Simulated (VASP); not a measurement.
Runs of VASP 6.6.1 on Be2Al5. Symmetry: P4/mmm, No. 123, tetragonal system. Conventional cell: a = 6.411 Å, b = 6.411 Å, c = 2.688 Å, α = 90.00°, β = 90.00°, γ = 90.00°. Be (site symmetry mmm) is surrounded by 8 Al at 2.66 Å and 2 Be at 2.69 Å. Al (site symmetry m2m) is surrounded by 5 Al at 2.64 to 2.69 Å and 4 Be at 2.66 Å. Around Al (site symmetry 4/mmm) lie 6 Al at 2.64 to 2.69 Å. The cell comes from a database or a generator and needn't be the stable form of this composition.

| level | potentials or basis | pressure (GPa) | V0 (Å³/atom) | largest force (eV/Å) |
| --- | --- | --- | --- | --- |
| PW91 | VASP PAW PBE potentials, recommended | 0.0 | 15.89 | 0.01 |
| rev-vdW-DF2 | VASP PAW PBE potentials, recommended | 0.0 | 15.82 | 0.01 |
| PBEsol | VASP PAW PBE potentials, recommended | 0.0 | (c) | 0.01 |
| AM05 | VASP PAW PBE potentials, recommended | 0.0 | 15.46 | - |
| LDA | VASP PAW LDA potentials, recommended | 0.0 | 15.17 | - |
| RPBE | VASP PAW PBE potentials, recommended | 0.1 | 16.07 | - |
| revPBE | VASP PAW PBE potentials, recommended | 0.0 | (b) | - |
| BLYP | VASP PAW PBE potentials, recommended | 0.0 | 16.75 | - |
| optB88-vdW | VASP PAW PBE potentials, recommended | 0.0 | 16.07 | 0.02 |
| vdW-DF-cx | VASP PAW PBE potentials, recommended | 0.0 | (a) | 0.02 |
| PBE | VASP PAW PBE potentials, recommended | 0.0 | 15.81 | 0.01 |

Alike in all rows: task relaxation of cell and atoms; no spin polarisation; cell relaxed; k mesh 3 × 3 × 7; cutoff (eV) 600; smearing fermi-dirac 0.05 eV.

Fill in the values left out.

(a) 15.83; (b) 16.04; (c) 15.55.

Caveats: the PAW data sets were made with another functional, which shifts forces and pressure a little (some runs).

Run times: 11 timed runs behind this (inputs of 7 atoms) took 34 s to 5.1 min of wall time each (median 57 s), on one MPI rank of Intel Xeon 6975P-C (Granite Rapids). Of these: LDA cell relaxation, 34 s; revPBE cell relaxation, 44 s; AM05 cell relaxation, 53 s; PBE cell relaxation, 58 s; optB88-vdW cell relaxation, 2.2 min; vdW-DF-cx cell relaxation, 5.1 min. Launch command: `mpirun -np 1 vasp_std > vasp.out`. The times give a sense of scale, and aren't a controlled comparison. The hosts were shared, so the times are rough.

A second look at the settings:

There is a warning in the output of some of the VASP runs behind these results:

```
Your highest band is occupied at some k-points! Unless you are
performing a calculation for an insulator or semiconductor, without
unoccupied bands, you have included TOO FEW BANDS!! Please increase
the parameter NBANDS in file INCAR to ensure that the highest band
is unoccupied at all k-points. It is always recommended to include
a few unoccupied bands to accelerate the convergence of
molecular-dynamics runs (even for insulators or semiconductors),
since the presence of unoccupied bands improves wavefunction
prediction and helps to suppress 'band-crossings'.
```

With so few bands the highest one wasn't always empty. A run without an empty band can't tell whether further states should be occupied, and if they should, its results are off.

Each run in the table below was done again with the change shown and all else as before. The warning no longer appears. No other runs are compared here.

| run | change | quantity | first run | second run |
| --- | --- | --- | --- | --- |
| Be2Al5, vdW-DF-cx, 3×3×7 mesh | NBANDS default → 19 | relaxed volume per atom (Å³) | 15.83 | 15.83 |
| Be2Al5, BLYP, 3×3×7 mesh | NBANDS default → 19 | relaxed volume per atom (Å³) | 16.75 | 16.75 |
| Be2Al5, AM05, 3×3×7 mesh | NBANDS default → 19 | relaxed volume per atom (Å³) | 15.46 | 15.46 |
| Be2Al5, PBE, 3×3×7 mesh | NBANDS default → 19 | relaxed volume per atom (Å³) | 15.81 | 15.81 |
| Be2Al5, rev-vdW-DF2, 3×3×7 mesh | NBANDS default → 19 | relaxed volume per atom (Å³) | 15.82 | 15.82 |
| Be2Al5, PBEsol, 3×3×7 mesh | NBANDS default → 19 | relaxed volume per atom (Å³) | 15.55 | 15.55 |
| Be2Al5, PW91, 3×3×7 mesh | NBANDS default → 19 | relaxed volume per atom (Å³) | 15.89 | 15.89 |
| Be2Al5, optB88-vdW, 3×3×7 mesh | NBANDS default → 19 | relaxed volume per atom (Å³) | 16.07 | 16.07 |

The values in the table hardly move, which could only be known by checking.

All runs used VASP 6.6.1, the later ones in a build with local bug fixes. The second runs took 77 s to 27 min each on one core of an Intel Xeon, on a shared host.
